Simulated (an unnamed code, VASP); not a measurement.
# ZrSe2: VASP beside the unnamed code, part 2 of 2

Wanted: the spread between two codes on one cell, functional and k mesh.

VASP 6.6.1 and the unnamed code.

So far: The structure; VASP: G0W0 gap, PBE.

In doubt: GW ran without a cut-off Coulomb interaction for the vacuum, so the values of those runs are not to be relied on.

## Step 3: unnamed code: G0W0 gap, PBE

Level of this step: the unnamed code beside VASP: G0W0 on Kohn-Sham DFT, plane waves, PBE, G0W0 (unnamed code).

The unnamed code runs on its default PAW (the set named soft_2) files.

The same cell, functional and mesh now go to the unnamed code, which takes its cutoff from its data sets.

input.yaml

```yaml
crystal:
  lattice:
    - [4.31539988, 0.0, 0.0]
    - [-2.15769994, 3.7372459236, 0.0]
    - [0.0, 0.0, 12.0]
  atoms:
    - { symbol: Zr, position: [0.0, 0.0, 0.5] }
    - { symbol: Se, position: [0.3333333333, 0.6666666667, 0.6090785233] }
    - { symbol: Se, position: [0.6666666667, 0.3333333333, 0.3909214767] }
hamiltonian:
  xc: pbe
  pseudopotentials: { kind: paw }
kpoints:
  mp_grid: { grid: [9, 9, 1] }
scf:
  occupations: { method: fixed }
gw:
  n_empty_bands: 364
  ecut_chi: 90.0
  qp_bands: [v2, c2]
  qp_kpoints: band_edges
  screening: { model: contour_deformation }
```

Run with:

```sh
dft run input.yaml --threads 4 --pin off --max-ram 9216MiB --backend cpu --events-out ev --progress --plain --runs-dir out
```

Numbers of over 12 decimals in the logs are rounded to 6 here.

Output:

```text
Engine: dft, aarch64-unknown-linux-gnu
Pseudopotentials: kind: paw
Pseudopotential: Zr, paw, valence charge 12, recommended cutoff 420 eV (normal), Zr.paw
Pseudopotential: Se, paw, valence charge 16, recommended cutoff 420 eV (normal), Se.paw
Functional definition: PBE
  parameter kappa = 0.804
  parameter beta = 0.066725
  exchange = pbe_x(kappa = kappa, mu = beta*pi^2/3)
  correlation = pbe_c(beta = beta)
Crystal: 3 atoms, lattice volume = 193.533 Å³
Basis set: ecut = 420 eV, 3791 PW (Γ)
Bands: 27, of which v1, the nominal top of the filled ones, is band 22 counted from 1 (21 counted from 0)
Symmetry: 12 space group operations
Space group: P-3m1 (ITA 164), of the structure as read, at distance tolerance 5.8e-5 Å
k-points: 12 of 81
Non-local potential: Zr, projectors of the file, l = 0: 3, l = 1: 2, l = 2: 2, l = 3: 2
Non-local potential: Se, projectors of the file, l = 0: 2, l = 1: 2, l = 2: 3, l = 3: 1
PAW form: soft (Blöchl's): semilocal exchange-correlation on the pseudo side does not see the compensation charge
PAW one-centre angular grid: Zr, 590 points (default); XC on 64 Gauss nodes
PAW one-centre angular grid: Se, 590 points (default); XC on 64 Gauss nodes
Initial density: superposition of atomic densities (neutral atoms: chi_scale 0, normalization atom), corrected by the library's trained network
Initial wavefunctions: pseudopotential atomic-orbital guess
Functional: x = pbe(κ = 0.804, μ = 0.219515), c = pbe(β = 0.066725)
SCF iter   1: F=—  HF=-15125.241094 eV  |F-HF|=—  |Δ(HF+E_count)|=         —  Δρ=2.31e-3  dr2=2.42e-2  ethr=1.77e-3  ⟨swp⟩=5.0  Hψ=1167  notcnv=0  defer=34
preconditioner: auto → Resta (q_TF=auto, 2.131 Å⁻¹)  ε∞=3.5  [insulator: Δε(μ)=0.928 eV  Ē_g=6.794 eV  n_scr=38 (ndim 8)  ℏωp=10.7 eV  f_vac=0.539  ε∞_Penn≈3.5  vacuum switching on, ρ_ref=3.3e-3 e/Å³]
SCF iter   2: F=—  HF=-15125.238182 eV  |F-HF|=—  |Δ(HF+E_count)|=   2.91e-3  Δρ=1.01e-3  dr2=2.97e-3  ethr=5.50e-5  ⟨swp⟩=2.0  Hψ=527  notcnv=0  defer=35
SCF iter   3: F=—  HF=-15125.238471 eV  |F-HF|=—  |Δ(HF+E_count)|=   2.89e-4  Δρ=4.91e-4  dr2=5.36e-4  ethr=6.75e-6  ⟨swp⟩=2.0  Hψ=412  notcnv=0  defer=35
SCF iter   4: F=—  HF=-15125.238995 eV  |F-HF|=—  |Δ(HF+E_count)|=   5.24e-4  Δρ=1.78e-4  dr2=7.01e-5  ethr=1.22e-6  ⟨swp⟩=2.5  Hψ=496  notcnv=0  defer=35
SCF iter   5: F=—  HF=-15125.239053 eV  |F-HF|=—  |Δ(HF+E_count)|=   5.83e-5  Δρ=4.49e-5  dr2=5.65e-6  ethr=1.59e-7  ⟨swp⟩=2.4  Hψ=567  notcnv=0  defer=24
SCF iter   6: F=—  HF=-15125.239054 eV  |F-HF|=—  |Δ(HF+E_count)|=   4.64e-7  Δρ=1.14e-5  dr2=3.78e-7  ethr=1.28e-8  ⟨swp⟩=2.0  Hψ=396  notcnv=0  defer=27
SCF iter   7: F=-15125.239054 eV  HF=-15125.239054 eV  |F-HF|=1.49e-8  |Δ(HF+E_count)|=   3.34e-7  Δρ=2.14e-6  dr2=1.16e-8  ethr=2.27e-10  ⟨swp⟩=10.2  Hψ=1085  notcnv=0
SCF 1 converged in 7 iterations: F = -15125.239054 eV  dr2 = 1.16e-8
  greatest PAW one-centre occupation: 1.000 electrons in one spin orbital (limit 2), on the Se atom at site 2 (counted from 0), in its partial waves of l = 2
NSCF: frozen V_eff on 12 k-points
G₀W₀ screening: q 1/12
G₀W₀ screening: q 2/12 (q-point 7)
G₀W₀ screening: q 3/12 (q-point 8)
G₀W₀ screening: q 4/12 (q-point 11)
G₀W₀ screening: q 5/12 (q-point 2)
G₀W₀ screening: q 6/12 (q-point 3)
G₀W₀ screening: q 7/12 (q-point 4)
G₀W₀ screening: q 8/12 (q-point 5)
G₀W₀ screening: q 9/12 (q-point 6)
G₀W₀ screening: q 10/12 (q-point 9)
G₀W₀ screening: q 11/12 (q-point 10)
G₀W₀ screening: q 12/12
G₀W₀ self-energy: k 1/12
G₀W₀ self-energy: k 2/12
G₀W₀ self-energy: k 3/12
G₀W₀ self-energy: k 4/12
G₀W₀ self-energy: k 5/12
G₀W₀ self-energy: k 6/12
G₀W₀ self-energy: k 7/12
G₀W₀ self-energy: k 8/12
G₀W₀ self-energy: k 9/12
G₀W₀ self-energy: k 10/12
G₀W₀ self-energy: k 11/12
G₀W₀ self-energy: k 12/12
NSCF: frozen V_eff on 1 k-points
NSCF: frozen V_eff on 1 k-points
[...]
SCF converged after 7 iterations
Free energy (F): -15125.239054 eV
Harris-Foulkes:  -15125.239054 eV  (|F-HF|=1.49e-8)
Internal energy: -15125.239054 eV  (E = F + TS)
E sigma→0 (E₀):  -15125.239054 eV
Fermi energy:    -0.109979 eV
--- Per-component energies (eV) ---
  E_band       = -1270.119103
  E_kinetic    = 562.169456
  E_local      = -14990.412986  (includes V_loc(G=0)·N_el)
  E_nonlocal   = -1113.695126
  E_hartree    = 7148.380785
  E_xc         = -367.592235
  E_vxc        = -383.779716  (∫ρ·V_xc dr)
  E_paw        = -6775.635904  (= ΣΔE_a)
  E_vpaw       = 358.836578  (= ΣTr[D̂ρ^β])
  E_aug_tail   = -0.001160  (compensation charges beyond the density's cutoff)
  E_ewald      = 411.548115
  E_smearing   = -0.000000  (= −TS)
  E_closure    = 0.000000  (closes the sum)
  Σ components = -15125.239054   (vs F -15125.239054, Δ=0.00e0)
--- Band table (eV; the first three rows and the last of 12) ---
  k-point 0: bands = [... 18 lower, -2.9411, -0.4290, -0.4193, -0.4193, 0.8747, 0.8747, 1.7790, 4.2787, ... 1 higher]
  k-point 1: bands = [... 18 lower, -2.8807, -0.9768, -0.6739, -0.2938, 1.0395, 1.1443, 1.9576, 3.7205, ... 1 higher]
  k-point 2: bands = [... 18 lower, -2.7014, -1.6884, -1.0953, -0.1497, 1.1486, 1.5313, 2.0696, 3.1561, ... 1 higher]
  k-point 11: bands = [... 18 lower, -2.9294, -1.3308, -1.3308, -1.3005, 1.0252, 1.9251, 1.9251, 3.5381, ... 1 higher]
--- G₀W₀: contour deformation, 7 samples at zero and on the imaginary axis and 1 off it, 81 q-points, 364 empty bands' worth ---
  eigenvalues of the whole cell's RPA ε∞ on this k-mesh (on a slab, of 1 + 4πα/V) = 1.5735, 6.8412, 6.8412; static W/v taken at q = 0 is 0.904419
  bands read: the sum over 386 bands ends inside a degenerate multiplet in 1 slot, whose members it reads at an even weight; the widest, k=11: bands 386 to 387 (counted from 1) at 1/2 each
  gw.qp_kpoints: band_edges: 12 of 12 stored k-points solved, in 1 pass; an edge of the gap read off the rows below is read off those points alone
    ik  band        ε_KS         Σx   Σc(E_QP)       V_xc       Z   E_QP_lin       E_QP  E_QP is
     0    21     -0.4193   -16.9396     1.4418   -14.9885  0.7044    -0.9410    -0.9286  root
     0    22     -0.4193   -16.9396     1.4418   -14.9885  0.7044    -0.9410    -0.9286  root
     0    23      0.8747   -10.1531    -4.7966   -15.4795  0.6808     1.4196     1.4045  root
     0    24      0.8747   -10.1531    -4.7966   -15.4795  0.6808     1.4196     1.4045  root
     1    21     -0.6739   -16.5745     1.2997   -14.8055  0.6968    -1.1551    -1.1431  root
     1    22     -0.2938   -15.7967     1.6609   -13.6390  0.6816    -0.8074    -0.7906  root
     1    23      1.0395   -10.1621    -4.6856   -15.3385  0.6781     1.5440     1.5303  root
     1    24      1.1443   -10.4778    -4.7655   -15.7357  0.6732     1.6514     1.6367  root
     2    21     -1.0953   -16.5148     1.5003   -14.5478  0.6837    -1.5767    -1.5620  root
     2    22     -0.1497   -16.2370     1.4913   -14.2729  0.6873    -0.6350    -0.6225  root
     2    23      1.1486    -9.9722    -4.6002   -15.0360  0.6767     1.6246     1.6122  root
     2    24      1.5313   -10.4596    -5.1957   -16.1439  0.6561     2.0398     2.0199  root
     3    21     -1.4305   -16.6795     1.8387   -14.3441  0.6721    -1.9440    -1.9272  root
     3    22     -0.3751   -16.2895     1.5913   -14.2221  0.6817    -0.8655    -0.8512  root
     3    23      1.1658    -9.9376    -4.6174   -15.0237  0.6752     1.6475     1.6345  root
     3    24      1.6585   -10.2958    -5.6018   -16.4271  0.6506     2.2122     2.1880  root
     4    21     -1.5368   -16.2865     2.0478   -13.8465  0.6299    -1.9342    -1.9290  root
     4    22     -0.7066   -16.3046     1.8968   -13.9047  0.6715    -1.2292    -1.2097  root
     4    23      1.1456    -9.9421    -4.7177   -15.1415  0.6723     1.6413     1.6273  root
     4    24      1.5014   -10.0379    -5.5356   -16.1231  0.6585     2.0744     2.0510  root
     5    21     -1.0858   -16.4321     1.4122   -14.5830  0.6813    -1.5352    -1.5225  root
     5    22     -0.1100   -16.3330     1.6155   -14.2244  0.6889    -0.6168    -0.6031  root
     5    23      1.1770    -9.8024    -5.0925   -15.4009  0.6710     1.6989     1.6830  root
     5    24      1.4269   -10.6018    -4.6589   -15.7120  0.6655     1.8931     1.8782  root
[...]
10    21     -1.4043   -16.7852     2.0480   -14.3574  0.6335    -1.7939    -1.7842  root
    10    22     -0.8950   -16.5939     1.9409   -14.1749  0.6648    -1.3910    -1.3730  root
    10    23      1.1392    -9.6989    -5.2508   -15.4717  0.6661     1.6786     1.6612  root
    10    24      1.6982   -10.1561    -5.6107   -16.3038  0.6518     2.2605     2.2352  root
    11    21     -1.3308   -17.0047     2.0316   -14.6159  0.6328    -1.6972    -1.6880  root
    11    22     -1.3005   -16.4850     2.2083   -13.7016  0.6690    -1.9010    -1.8756  root
    11    23      1.0252    -9.4869    -5.2592   -15.2699  0.6702     1.5659     1.5491  root
    11    24      1.9251   -10.3236    -5.6288   -16.4538  0.6366     2.4501     2.4266  root
```

Elapsed: 4.9 min, on 4 threads of Arm Neoverse V2, shared host; peak memory 1.4 GiB.

In the SCF lines HF is the Harris–Foulkes energy and dr2 the Hartree energy of the density residual, in eV; the loop may stop once dr2 is under the threshold and the program's other checks hold. Hψ counts applications of the Hamiltonian.

## Step 4: Side by side

Known differences besides the potentials themselves: the two programs' PAW sets differ in cores and partial waves; the data sets hold 44 valence electrons in the unnamed code (default PAW (the set named soft_2) files) and 24 in VASP; the cutoff is 420 eV in the unnamed code and 370 eV in VASP; the unnamed code integrates over frequency by contour deformation, VASP on a grid of NOMEGA points. Total energies have different zeros and are not compared.

Both answers:

| quantity | unnamed code | VASP | difference |
| --- | --- | --- | --- |
| G0W0 gap on the mesh (eV) | 2.04 | 2.33 | -0.29 |
| PBE gap under it (eV) | 0.98 | 0.98 | 0.00 |

VASP's log warns that its frequency grid doesn't suit quasiparticle energies on this mesh.

## Step 5: What the set-up changes

Further runs change the set-up of one program: the unnamed code's method, potentials or start, or VASP's data sets, cutoff or form of LDA. The table gives the unnamed code less VASP for each quantity, since a change that brings one quantity closer may part another.

| run | G0W0 gap on the mesh (eV) | PBE gap under it (eV) |
| --- | --- | --- |
| as above | -0.29 | -2.6e-4 |
| unnamed code's larger PAW set (cutoff 580 eV) | -0.30 | 1.0e-4 |
| norm-conserving potentials (cutoff 1170 eV) | -0.31 | -1.4e-4 |

Wall times of the further runs, in the table's order: the unnamed code 5.9 min and the unnamed code 11 min, on 4 threads of Arm Neoverse V2, shared host.

## Step 6: Summary of results

| Quantity | Value |
| --- | --- |
| difference in G0W0 gap on the mesh (G0W0 gap, PBE) | -0.29 eV |

What this shows: The difference in G0W0 gap on the mesh is -0.29 eV (G0W0 gap, PBE), beyond the 0.15 eV picked in this series as the mark of a large difference. G0W0 gap, PBE, the unnamed code's larger PAW set (cutoff 580 eV): the difference in PBE gap under it goes from -2.6e-4 to 1.0e-4 eV. G0W0 gap, PBE, norm-conserving potentials (cutoff 1170 eV): the difference in PBE gap under it goes from -2.6e-4 to -1.4e-4 eV. Such differences can come from data sets, numerical settings and the points named under the comparisons, not from the functional's error against experiment.

## Going back to the frequency grid

The run discussed here is shown in an earlier part, not in this one.

The log of VASP's G0W0 run flags a fault:

```text
 -----------------------------------------------------------------------------
|                                                                             |
|           W    W    AA    RRRRR   N    N  II  N    N   GGGG   !!!           |
|           W    W   A  A   R    R  NN   N  II  NN   N  G    G  !!!           |
|           W    W  A    A  R    R  N N  N  II  N N  N  G       !!!           |
|           W WW W  AAAAAA  RRRRR   N  N N  II  N  N N  G  GGG   !            |
|           WW  WW  A    A  R   R   N   NN  II  N   NN  G    G                |
|           W    W  A    A  R    R  N    N  II  N    N   GGGG   !!!           |
|                                                                             |
|     Automatic setting of frequency mesh for GW failed. Frequency mesh       |
|     properly not suitable for determining QP energies. Consider             |
|     increasing number of kpoints.                                           |
|                                                                             |
 -----------------------------------------------------------------------------
```

The input set NOMEGA = 48 and nothing else about the grid, which reaches 151 eV with a spacing of 0.61 eV near 10 eV. Its first step, 0.73 eV, is too large beside a starting gap of 0.98 eV. The warning suggests more k points, but the grid itself can be refined on the same mesh. Unless CSHIFT is set, fewer frequencies also mean a wider broadening of the response, and a wide broadening shifts the quasiparticle levels.

The cure is more frequencies, with the end of the grid's dense part (OMEGAMAX) set by hand. CSHIFT is fixed as well, or the broadening would change with every grid. After a fresh ground state and empty bands, the GW step runs with these changes:

```diff
-NOMEGA = 48
+NOMEGA = 384
+MAXMEM = 1400
+OMEGAMAX = 30
+CSHIFT = 0.2
```

MAXMEM only caps each rank's memory. Started by `mpirun -np 8 vasp_std`, it gives these band edges in OUTCAR:

```text
 k-point   6 :       0.1111    0.1111    0.0000
  band No.  KS-energies  QP-energies   sigma(KS)   V_xc(KS)     V^pw_x(r,r')   Z            occupation Imag(sigma)
    ...
     12      -1.9102      -2.3993     -12.2048     -11.5020     -13.6089       0.6960       2.0000       0.0463
    ...
 k-point   1 :       0.0000    0.0000    0.0000
  band No.  KS-energies  QP-energies   sigma(KS)   V_xc(KS)     V^pw_x(r,r')   Z            occupation Imag(sigma)
    ...
     13      -0.9253      -0.3605     -12.4838     -13.3077      -7.9819       0.6856       0.0000      -0.0843
```

All runs of the test:

| run | NOMEGA | OMEGAMAX (eV) | CSHIFT (eV) | spacing near 10 eV (eV) | grid warning | gap (eV) |
| --- | --- | --- | --- | --- | --- | --- |
| first run | 48 | default | default | 0.61 | yes | 2.326 |
| the same again | 48 | default | default | 0.61 | yes | 2.326 |
| test | 192 | 30 | 0.4 | 0.29 | no | 2.074 |
| test | 192 | 30 | 0.2 | 0.29 | no | 2.032 |
| rerun | 384 | 30 | 0.2 | 0.14 | no | 2.039 |
| test | 384 | 30 | 0.1 | 0.14 | no | 2.032 |

Doubling the grid from 192 to 384 points moves the gap by 7 meV, and the warning is gone. Halving the broadening from 0.4 to 0.2 eV moves it by 42 meV, and halving it again by 7 meV. So the frequency integration is now good to about 0.03 eV. The first run was on 8 MPI ranks of Intel Xeon 6975P-C (Granite Rapids), shared host. The new runs used another build of VASP 6.6.1, on 8 MPI ranks of AMD EPYC (Zen 3) in a virtual machine, shared host.

The quasiparticle gap on this mesh is 2.04 eV, not 2.33 eV: the first grid put it 0.29 eV (14 %) too high. The GW correction to the starting gap is +1.05 eV in place of +1.34 eV. Any other number that rests on VASP's first quasiparticle levels is still that of the coarse grid. The reruns keep the bands, response cutoff and k mesh of the first, so they say nothing about convergence in those.

Beside the unnamed code, whose run is unchanged:

| quantity (eV) | unnamed code | VASP, first | VASP, rerun | difference, first | difference, rerun |
| --- | --- | --- | --- | --- | --- |
| G0W0 gap | 2.04 | 2.33 | 2.04 | -0.29 | 0.00 |

The two programs' G0W0 gaps were 0.29 eV apart, and now agree to 0.01 eV. Most of the first difference came from VASP's frequency grid.

[Lines on the potential files, build, host, timing and source positions are cut from VASP's logs without a mark.]

[Logs are printed without paths, hosts, clocks, repeated set-up lines and the standing remarks that a program may print on its own settings, such as how far it seeks lower states.]

[Hosts, paths, dates, database ids (printed as entryN), source tags and the programs' standing remarks are cut or masked in the printed files.]
